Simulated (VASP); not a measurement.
# A VASP study of Zn (Zinc) (r2SCAN): structure first, properties next, part 2 of 3

Aim: relax Zn (Zinc), then compute properties on the relaxed cell. The start is a cell from a database of measured crystal structures.

VASP 6.6.1; r2SCAN; plane waves and PAW (Zn).

Still holding for the runs below: The k-mesh is coarse for a metal.

So far. Step 2 (Relaxing cell and atoms (r2SCAN)): It ends with forces that vanish by symmetry and a pressure of -0.01 GPa. The volume lies -8.3 % from that of the database's start, which holds the thermal and zero-point expansion of its experiment. The relaxed cell has a = 2.690, c = 4.487 Å (conventional setting).

The database entry behind the starting cell differs from later determinations by our own check (about 0.3 % long), so it need not match the best structure at ambient conditions.

## 3. Second relaxation

The basis stayed that of the start cell while the cell moved. A rerun from the cell reached resets it; the error of the finite cutoff stays. The mesh changes with the cell too.

Input file INCAR:

```
SYSTEM = Zn
PREC = Accurate
ENCUT = 400
EDIFF = 1E-06
NELM = 100
ISMEAR = 1
SIGMA = 0.2
LREAL = .FALSE.
ALGO = Normal
METAGGA = R2SCAN
LASPH = .TRUE.
NBANDS = 18
LORBIT = 11
LWAVE = .FALSE.
LCHARG = .FALSE.
KPAR = 2
IBRION = 2
NSW = 60
ISIF = 3
EDIFFG = -0.01
```

Input file POSCAR:

```
Zn
1.0
    2.6903790836      0.0000000000      0.0000000000
   -1.3451895418      2.3299366322      0.0000000000
    0.0000000000      0.0000000000      4.4871447876
Zn
2
Direct
    0.3333333333      0.6666666667      0.2500000000
    0.6666666667      0.3333333333      0.7500000000
```

Input file KPOINTS:

```
Automatic mesh
0
Gamma
8 8 5
0 0 0
```

Potentials, in the order of the species: Zn (PBE family, release 64).

Command:

```
$ mpirun -np 2 vasp_std
```

The program printed:

```text
[banner, memory and clock lines left out]
running    2 mpi-ranks, on    1 nodes
 distrk:  each k-point on    1 cores,    2 groups
 distr:  one band on    1 cores,    1 groups

 POSCAR found type information on POSCAR Zn
 POSCAR found :  1 types and       2 ions
 [... a notice as in an earlier step ...]

 LDA part: xc-table for (None), standard interpolation
 POSCAR, INCAR and KPOINTS ok, starting setup
 FFT: planning ... GRIDC
 FFT: planning ... GRID_SOFT
 FFT: planning ... GRID
 WAVECAR not read
 entering main loop
       N       E                     dE             d eps       ncg     rms          rms(c)
DAV:   1     0.775156541488E+02    0.77516E+02   -0.11012E+04  1128   0.187E+03
DAV:   2    -0.169617587585E+02   -0.94477E+02   -0.92013E+02  1084   0.273E+02
DAV:   3    -0.208039093087E+02   -0.38422E+01   -0.38310E+01  1216   0.646E+01
DAV:   4    -0.208230387439E+02   -0.19129E-01   -0.19125E-01  1234   0.475E+00
DAV:   5    -0.208230665966E+02   -0.27853E-04   -0.27853E-04  1192   0.155E-01    0.478E+00
DAV:   6    -0.178195698337E+02    0.30035E+01   -0.21639E+00  1152   0.308E+01    0.445E+00
DAV:   7    -0.178041305003E+02    0.15439E-01   -0.12369E-01  1388   0.745E+00    0.254E+00
DAV:   8    -0.178224098394E+02   -0.18279E-01   -0.46851E-02  1340   0.340E+00    0.400E-01
DAV:   9    -0.178207607432E+02    0.16491E-02   -0.22456E-02  1186   0.318E+00    0.179E-01
DAV:  10    -0.178204221518E+02    0.33859E-03   -0.10797E-03  1252   0.578E-01    0.848E-02
DAV:  11    -0.178202069108E+02    0.21524E-03   -0.79167E-04  1426   0.578E-01    0.127E-02
DAV:  12    -0.178202173975E+02   -0.10487E-04   -0.26941E-05  1132   0.477E-02    0.132E-02
DAV:  13    -0.178202173695E+02    0.27957E-07   -0.16372E-06   864   0.238E-02
   1 F= -.17820217E+02 E0= -.17820378E+02  d E =-.178202E+02
 curvature:   0.00 expect dE= 0.000E+00 dE for cont linesearch  0.000E+00
 trial: gam= 0.00000 g(F)=  0.135E-43 g(S)=  0.401E-02 ort = 0.000E+00 (trialstep = 0.100E+01)
 search vector abs. value=  0.401E-02
 bond charge predicted
       N       E                     dE             d eps       ncg     rms          rms(c)
DAV:   1    -0.178724834292E+02   -0.52266E-01   -0.60957E-01  1180   0.130E+01    0.163E+00
DAV:   2    -0.178286683276E+02    0.43815E-01   -0.13132E-01  1198   0.810E+00    0.635E-01
DAV:   3    -0.178226795871E+02    0.59887E-02   -0.27773E-03  1248   0.954E-01    0.340E-01
DAV:   4    -0.178201660727E+02    0.25135E-02   -0.11344E-03  1552   0.702E-01    0.221E-02
DAV:   5    -0.178201996771E+02   -0.33604E-04   -0.25507E-04  1104   0.168E-01    0.110E-02
DAV:   6    -0.178202025613E+02   -0.28842E-05   -0.15318E-06   990   0.193E-02    0.203E-03
DAV:   7    -0.178202006499E+02    0.19114E-05   -0.78571E-07   592   0.128E-02    0.167E-03
DAV:   8    -0.178202011684E+02   -0.51850E-06   -0.15728E-07   552   0.509E-03
   2 F= -.17820201E+02 E0= -.17820173E+02  d E =0.162011E-04
[...]
3 F= -.17820861E+02 E0= -.17820922E+02  d E =-.643347E-03
[...]
4 F= -.17821154E+02 E0= -.17821125E+02  d E =-.293517E-03
[...]
5 F= -.17821180E+02 E0= -.17821166E+02  d E =-.319489E-03
[...]
6 F= -.17821176E+02 E0= -.17821153E+02  d E =-.315287E-03
[...]
7 F= -.17821159E+02 E0= -.17821144E+02  d E =0.170634E-04
 trial-energy change:    0.000017  1 .order   -0.000077   -0.000211    0.000058
 step:   0.6827(harm=  0.6827)  dis= 0.00000  next Energy=   -17.821259 (dE=-0.827E-04)
 bond charge predicted
       N       E                     dE             d eps       ncg     rms          rms(c)
DAV:   1    -0.178213528080E+02   -0.19352E-03   -0.18397E-03  1150   0.840E-01    0.988E-02
DAV:   2    -0.178212310479E+02    0.12176E-03   -0.48446E-04  1156   0.510E-01    0.334E-02
DAV:   3    -0.178212031269E+02    0.27921E-04   -0.65595E-06  1122   0.360E-02    0.183E-02
DAV:   4    -0.178211844287E+02    0.18698E-04   -0.12303E-06  1034   0.260E-02    0.521E-04
DAV:   5    -0.178211841710E+02    0.25771E-06   -0.61794E-07   548   0.103E-02
   8 F= -.17821184E+02 E0= -.17821168E+02  d E =-.816778E-05
 curvature:  -0.34 expect dE=-0.203E-05 dE for cont linesearch -0.576E-08
 trial: gam= 0.00330 g(F)=  0.115E-44 g(S)=  0.592E-05 ort = 0.202E-05 (trialstep = 0.832E+00)
 search vector abs. value=  0.594E-05
 reached required accuracy - stopping structural energy minimisation
```

It took 54 s on 2 MPI ranks of Intel Xeon 6975P-C (Granite Rapids), shared host; peak memory 0.27 GiB.

Parts of OUTCAR (step 3):

```text
  LATTYP: Found a hexagonal cell.
 ALAT       =     2.6903790836
 C/A-ratio  =     1.6678485255

 Found     30 irreducible k-points:

   dimension x,y,z NGX =    18 NGY =   18 NGZ =   30
   dimension x,y,z NGXF=    36 NGYF=   36 NGZF=   60

   ENCUT  =  400.0 eV  29.40 Ry    5.42 a.u.   4.39  4.39  7.32*2*pi/ulx,y,z

   NELECT =      24.0000    total number of electrons

 E-fermi :   3.8628

 k-point     1 :       0.0000    0.0000    0.0000
  band No.  band energies     occupation
    ...
      9      -4.3346      2.00000
     10      -3.9312      2.00000
     11      -3.9311      2.00000
     12      -0.0111      2.00000
     13       2.0942      2.00000
     14      20.5112      0.00000
     15      20.5116      0.00000
     16      22.3906      0.00000
     17      22.3909      0.00000
     18      22.4578      0.00000

 k-point     2 :       0.1250    0.0000    0.0000
  band No.  band energies     occupation
    ...
      9      -4.3863      2.00000
     10      -4.1519      2.00000
     11      -3.9137      2.00000
     12       0.7342      2.00000
     13       2.3618      2.00000
     14      15.4372      0.00000
     15      17.9111      0.00000
     16      20.1689      0.00000
     17      23.0700      0.00000
     18      23.1059      0.00000

  Total       -0.0086258     -0.0086258      0.0098303      0.0000000      0.0000000      0.0000000
  in kB       -0.4910225     -0.4910225      0.5595923      0.0000000      0.0000000      0.0000000
  external PRESSURE =      -0.1408175 kB  Pullay stress =       0.0000000 kB

  energy-cutoff  :      400.00
  volume of cell :       28.15
      direct lattice vectors                 reciprocal lattice vectors
     2.698779656 -0.000000000  0.000000000     0.370537846  0.213930125  0.000000000
    -1.349389828  2.337211742 -0.000000000    -0.000000000  0.427860250  0.000000000
     0.000000000 -0.000000000  4.462122512    -0.000000000 -0.000000000  0.224108593

 POSITION                                       TOTAL-FORCE (eV/Angst)
 -----------------------------------------------------------------------------------
     -0.00000      1.55814      1.11553        -0.000000     -0.000000     -0.000000
      1.34939      0.77907      3.34659         0.000000      0.000000      0.000000
 -----------------------------------------------------------------------------------
    total drift:                               -0.000000      0.000000      0.000000

  FREE ENERGIE OF THE ION-ELECTRON SYSTEM (eV)
  ---------------------------------------------------
  free  energy   TOTEN  =       -17.8211841710 eV

  energy  without entropy=      -17.8211341634  energy(sigma->0) =      -17.82116750

 total charge
# of ion       s       p       d       tot
------------------------------------------
    1        0.582   0.504   9.736  10.822
    2        0.582   0.504   9.736  10.822
--------------------------------------------------
tot          1.164   1.009  19.472  21.644

[... 4 parts as in an earlier step ...]

[... 7 further parts left out ...]
```

CONTCAR:

```
Zn
   1.00000000000000
     2.6987796563851854   -0.0000000000000000    0.0000000000000000
    -1.3493898281925927    2.3372117416382370   -0.0000000000000000
     0.0000000000000000   -0.0000000000000000    4.4621225119292696
  Zn
     2
Direct
     0.3333333332999970    0.6666666667000030    0.2500000000000000
     0.6666666667000030    0.3333333332999970    0.7500000000000000
```

Step by step:

```csv
step,energy less that of the first step (eV),largest force (eV/Å),pressure (GPa),volume (Å³)
1,0.0000,0.0000,-0.87,28.13
2,0.0000,0.0000,1.31,27.82
3,-0.0006,0.0000,0.52,27.99
4,-0.0009,0.0000,0.30,28.08
5,-0.0010,0.0000,0.36,28.06
6,-0.0010,0.0000,0.30,28.07
7,-0.0009,0.0000,-0.10,28.17
8,-0.0010,0.0000,-0.01,28.15
```

```csv
"conventional cell, symmetrised",before,after,change
a (Å),2.690,2.699,+0.3 %
b (Å),2.690,2.699,+0.3 %
c (Å),4.487,4.462,-0.6 %
volume (Å³/atom),14.06,14.07,+0.1 %
```

Final coordinates:

```xyz
2
Lattice="2.6988 0.0000 0.0000 -1.3494 2.3372 0.0000 0.0000 0.0000 4.4621" Properties=species:S:1:pos:R:3 pbc="T T T"
Zn    0.0000    1.5581    1.1155
Zn    1.3494    0.7791    3.3466
```

Numbers from this step:

| Item | Value |
| --- | --- |
| free energy (TOTEN) | -17.82 eV |
| Fermi energy | 3.863 eV |
| pressure | -0.01408 GPa |
| SCF cycles over all ionic steps | 56 |

It ends with forces that vanish by symmetry and a pressure of -0.01 GPa. The volume moved by only 0.06 %, so the volume is settled.

## 4. Density, ELF and potential (r2SCAN)

The relaxed cell gets a fresh self-consistent run, on a basis set for its own volume, to fix the density and to check the remaining stress.

Changes to INCAR since step 3:

```diff
@@ -14,7 +14,5 @@
 LWAVE = .FALSE.
-LCHARG = .FALSE.
-KPAR = 2
-IBRION = 2
-NSW = 60
-ISIF = 3
-EDIFFG = -0.01
+LCHARG = .TRUE.
+ISIF = 2
+LELF = .TRUE.
+LVHAR = .TRUE.
```

Input file POSCAR:

```
Zn
1.0
    2.6987796564      0.0000000000      0.0000000000
   -1.3493898282      2.3372117416      0.0000000000
    0.0000000000      0.0000000000      4.4621225119
Zn
2
Direct
    0.3333333333      0.6666666667      0.2500000000
    0.6666666667      0.3333333333      0.7500000000
```

KPOINTS is that of step 3.

Command:

```
$ mpirun -np 2 vasp_std
```

The program printed:

```text
[banner, memory and clock lines left out]
running    2 mpi-ranks, on    1 nodes
 distrk:  each k-point on    2 cores,    1 groups
 distr:  one band on    1 cores,    2 groups

 POSCAR found type information on POSCAR Zn
 POSCAR found :  1 types and       2 ions
 [... a notice as in an earlier step ...]

 LDA part: xc-table for (None), standard interpolation
 POSCAR, INCAR and KPOINTS ok, starting setup
 FFT: planning ... GRIDC
 FFT: planning ... GRID_SOFT
 FFT: planning ... GRID
 WAVECAR not read
 entering main loop
       N       E                     dE             d eps       ncg     rms          rms(c)
DAV:   1     0.760224432814E+02    0.76022E+02   -0.11209E+04  1152   0.189E+03
DAV:   2    -0.171077929329E+02   -0.93130E+02   -0.90406E+02  1096   0.272E+02
DAV:   3    -0.208068161097E+02   -0.36990E+01   -0.36900E+01  1206   0.634E+01
DAV:   4    -0.208247606662E+02   -0.17945E-01   -0.17942E-01  1240   0.455E+00
DAV:   5    -0.208247866545E+02   -0.25988E-04   -0.25988E-04  1216   0.146E-01    0.477E+00
DAV:   6    -0.178204831837E+02    0.30043E+01   -0.21619E+00  1146   0.308E+01    0.445E+00
DAV:   7    -0.178050805294E+02    0.15403E-01   -0.12361E-01  1374   0.745E+00    0.254E+00
DAV:   8    -0.178233844141E+02   -0.18304E-01   -0.46841E-02  1336   0.340E+00    0.399E-01
DAV:   9    -0.178217070668E+02    0.16773E-02   -0.21980E-02  1166   0.315E+00    0.174E-01
DAV:  10    -0.178214007129E+02    0.30635E-03   -0.10614E-03  1264   0.562E-01    0.827E-02
DAV:  11    -0.178211896297E+02    0.21108E-03   -0.78861E-04  1430   0.578E-01    0.144E-02
DAV:  12    -0.178212001575E+02   -0.10528E-04   -0.26299E-05  1130   0.478E-02    0.142E-02
DAV:  13    -0.178212002492E+02   -0.91649E-07   -0.30059E-06  1108   0.335E-02
   1 F= -.17821200E+02 E0= -.17821184E+02  d E =-.494370E-04
```

It took 12 s on 2 MPI ranks; peak memory 0.22 GiB.

Parts of OUTCAR (step 4):

```text
  LATTYP: Found a hexagonal cell.
 ALAT       =     2.6987796564
 C/A-ratio  =     1.6533852630

 Found     30 irreducible k-points:

   ENCUT  =  400.0 eV  29.40 Ry    5.42 a.u.   4.40  4.40  7.28*2*pi/ulx,y,z

   NELECT =      24.0000    total number of electrons

 E-fermi :   3.8638

 k-point     1 :       0.0000    0.0000    0.0000
  band No.  band energies     occupation
    ...
      9      -4.3320      2.00000
     10      -3.9285      2.00000
     11      -3.9284      2.00000
     12      -0.0107      2.00000
     13       2.0952      2.00000
     14      20.5117      0.00000
     15      20.5121      0.00000
     16      22.3909      0.00000
     17      22.3912      0.00000
     18      22.4575      0.00000

 k-point     2 :       0.1250   -0.0000    0.0000
  band No.  band energies     occupation
    ...
      9      -4.3837      2.00000
     10      -4.1494      2.00000
     11      -3.9112      2.00000
     12       0.7348      2.00000
     13       2.3627      2.00000
     14      15.4376      0.00000
     15      17.9115      0.00000
     16      20.1689      0.00000
     17      23.0705      0.00000
     18      23.1062      0.00000

  Total       -0.1540270     -0.1540270     -0.1414503      0.0000000     -0.0000000      0.0000000
  in kB       -8.7679972     -8.7679972     -8.0520670      0.0000000     -0.0000000      0.0000000
  external PRESSURE =      -8.5293538 kB  Pullay stress =       0.0000000 kB

  energy-cutoff  :      400.00
  volume of cell :       28.15
      direct lattice vectors                 reciprocal lattice vectors
     2.698779656  0.000000000  0.000000000     0.370537846  0.213930125  0.000000000
    -1.349389828  2.337211742  0.000000000     0.000000000  0.427860250  0.000000000
     0.000000000  0.000000000  4.462122512     0.000000000  0.000000000  0.224108593

 POSITION                                       TOTAL-FORCE (eV/Angst)
 -----------------------------------------------------------------------------------
     -0.00000      1.55814      1.11553        -0.000000      0.000000      0.000000
      1.34939      0.77907      3.34659         0.000000     -0.000000      0.000000
 -----------------------------------------------------------------------------------
    total drift:                               -0.000000      0.000000      0.000000

  FREE ENERGIE OF THE ION-ELECTRON SYSTEM (eV)
  ---------------------------------------------------
  free  energy   TOTEN  =       -17.8212002492 eV

  energy  without entropy=      -17.8211508122  energy(sigma->0) =      -17.82118377

 total charge
# of ion       s       p       d       tot
------------------------------------------
    1        0.582   0.504   9.736  10.822
    2        0.582   0.504   9.736  10.822
--------------------------------------------------
tot          1.164   1.009  19.471  21.644

[... 4 parts as in an earlier step ...]

[... 7 further parts left out ...]
```

This step gave:

- SCF cycles: 13
- Fermi energy: 3.864 eV
- pressure: -0.8529 GPa

Valence electrons inside each PAW sphere by angular momentum. Sphere charges, by row:

```csv
atom,s (e),p (e),d (e),tot (e)
Zn1,0.582,0.504,9.736,10.82
Zn2,0.582,0.504,9.736,10.82
```

Valence density in the ac plane at fractional y = 0.333, with atoms of Zn within 0.2 Å of it. It is the smooth field of the valence electrons, not physical close to the nuclei.

Ten steps, logarithmic in the rise over the least value, from '_' (0 e/Å³) to '@' (18 e/Å³):
```
______________............__
____________..::--==----....
..________..::==**##**++--::
..______....==**%%%%%%##**--
....____..::++##@@@@@@%%##==
....____..::++##@@@@@@@@##==
..______..::==##%%@@@@%%**--
..________..--++##%%##**++::
__________....--==++++==::..
____________....::::::....__
________________........____
____________________________
____________________________
__........__________________
....::::....________________
..::----::....____________..
..::----::....____________..
..::----::....____________..
..::::::::....____________..
............________________
____________________________
____________________________
____________________________
```
Columns run along a (2.7 Å), rows up along c (4.5 Å). Atoms in or near the plane, at fractional coordinates: Zn at (0.67, 0.75).

Electrostatic potential energy in the ac plane at fractional y = 0.333, with atoms of Zn within 0.2 Å of it. With pseudopotentials it is smooth inside the atoms' cores, unlike the true potential.

Ten even steps from '0' (-12 eV) to '9' (1 eV):
```
89999875322467
79998740000015
68997400111001
37886201222210
26885002333210
26885002333210
27886101233210
57987301122100
78998610000003
89999763000146
99999887655678
99999998888889
87778899999998
76556789999998
52123578999987
20001368999976
10001258999975
20001358999975
31112468999986
64334689999987
77667889999998
88888899999999
99999988777788
```
Columns run along a (2.7 Å; values clipped at the 3rd and 97th percentile), rows up along c (4.5 Å). Atoms in or near the plane, at fractional coordinates: Zn at (0.67, 0.75).

ELF in the ac plane at fractional y = 0.333, with atoms of Zn within 0.2 Å of it. It is the smooth field of the valence electrons, not physical close to the nuclei.

Ten even steps from '0' (0.00) to '9' (0.45):
```
56666544444444
46775444434444
45775443211244
55765531000024
55665520000013
55665420000013
55765531000014
45765542100134
46775454322344
56776544444444
66666654444445
65556666655666
54444567888876
44444567899875
44444557999865
54444556899855
54444556899855
54444556899855
54444556899865
44444557999865
44444567888876
55445677777777
66666665544556
```
Columns run along a (2.7 Å), rows up along c (4.5 Å). Atoms in or near the plane, at fractional coordinates: Zn at (0.67, 0.75).

In this run the pressure is -0.85 GPa, with stress components up to 0.88 GPa and forces up to 0.000 eV/Å, so either the cell is not fully relaxed at these settings or the loop stopped before the stress settled.

## A fault in the set-up: too coarse a k mesh for zinc's shape

The cell relaxation in step 3 has an 8×8×5 mesh, and ends at c/a = 1.653, where about 1.86 is measured. Zinc's energy changes very little with c/a, and its unusually long axis comes from details of the Fermi surface. On a coarse mesh the sampling error is larger than that, and makes false minima. VASP doesn't warn of it.

Below, "first run" is the cell relaxation in step 3. The reruns start where that run ended, on denser meshes, with tighter thresholds and a higher cutoff for a clean stress. Each is started again from its own end until its cell changes by under 0.1 %. Changes from the first run's INCAR to the rerun's:

```diff
-ENCUT = 400
+ENCUT = 520
-EDIFF = 1E-06
+EDIFF = 1E-08
-KPAR = 2
+KPAR = 32
-NSW = 60
+NSW = 80
-EDIFFG = -0.01
+EDIFFG = -0.002
```

The rerun's KPOINTS:

```
Automatic mesh
0
Gamma
46 46 24
0 0 0
```

KPAR sets how the ranks divide the work, and VASP may round the number of bands up to suit it. Started by `mpirun -np 32 vasp_std`, the last run ends with:

```text
DAV:  16    -0.177990978493E+02    0.11732E-06   -0.53774E-09 65272   0.787E-04    0.173E-04
DAV:  17    -0.177990979778E+02   -0.12854E-06   -0.33394E-09 48704   0.119E-03    0.577E-05
DAV:  18    -0.177990979861E+02   -0.82637E-08   -0.18744E-10 48192   0.204E-04
   1 F= -.17799098E+02 E0= -.17798948E+02  d E =-.177991E+02
 curvature:   0.00 expect dE= 0.000E+00 dE for cont linesearch  0.000E+00
 trial: gam= 0.00000 g(F)=  0.166E-46 g(S)=  0.226E-07 ort = 0.000E+00 (trialstep = 0.100E+01)
 search vector abs. value=  0.227E-07
 reached required accuracy - stopping structural energy minimisation
```

The runs side by side:

| run | ENCUT (eV) | k mesh | lattice constant a (Å) | lattice constant c (Å) | c/a | wall time |
| --- | --- | --- | --- | --- | --- | --- |
| first run | 400 | 8×8×5 | 2.699 | 4.462 | 1.653 | 54 s on 2 ranks |
| the same again | 400 | 8×8×5 | 2.699 | 4.462 | 1.653 | 75 s on 2 ranks |
| test | 520 | 20×20×12 | 2.653 | 4.675 | 1.762 | 10 min on 8 ranks, 2 runs |
| test | 520 | 26×26×14 | 2.642 | 4.735 | 1.792 | 13 min on 16 ranks, 2 runs |
| test | 520 | 36×36×20 | 2.616 | 4.894 | 1.871 | 25 min on 16 ranks, 3 runs |
| rerun | 520 | 46×46×24 | 2.614 | 4.903 | 1.876 | 26 min on 32 ranks, 3 runs |

The series hasn't fully settled: over its last three rows the lattice constant a still varies by 0.027 Å, the lattice constant c still varies by 0.168 Å and c/a still varies by 0.083, so the rerun is uncertain by about that much. The first run was on 2 MPI ranks of Intel Xeon 6975P-C (Granite Rapids), shared host. The later ones used another build of VASP 6.6.1, on AMD EPYC (Zen 3 and Zen 4) in virtual machines on shared hosts, so their times compare only roughly.

The lattice constant a goes from 2.699 to 2.614 Å (-3.1 %), the lattice constant c goes from 4.462 to 4.903 Å (+9.9 %) and c/a goes from 1.653 to 1.876 (+13.4 %). The short axis came from the settings, and isn't this functional's prediction for zinc. Other numbers and conclusions above that rest on the first settings weren't redone in this section, and may shift too.

(Continued in part 3 of 3.)

[Lines on the potential files, build, host, timing and source positions are cut from VASP's logs without a mark.]

[Logs are printed without paths, hosts, clocks, repeated set-up lines and the standing remarks that a program may print on its own settings, such as how far it seeks lower states.]

[Hosts, paths, dates, database ids (printed as entryN), source tags and the programs' standing remarks are cut or masked in the printed files.]

[In band tables of VASP the shares of atoms and orbitals are scaled to a sum of 1 inside the atoms' spheres.]
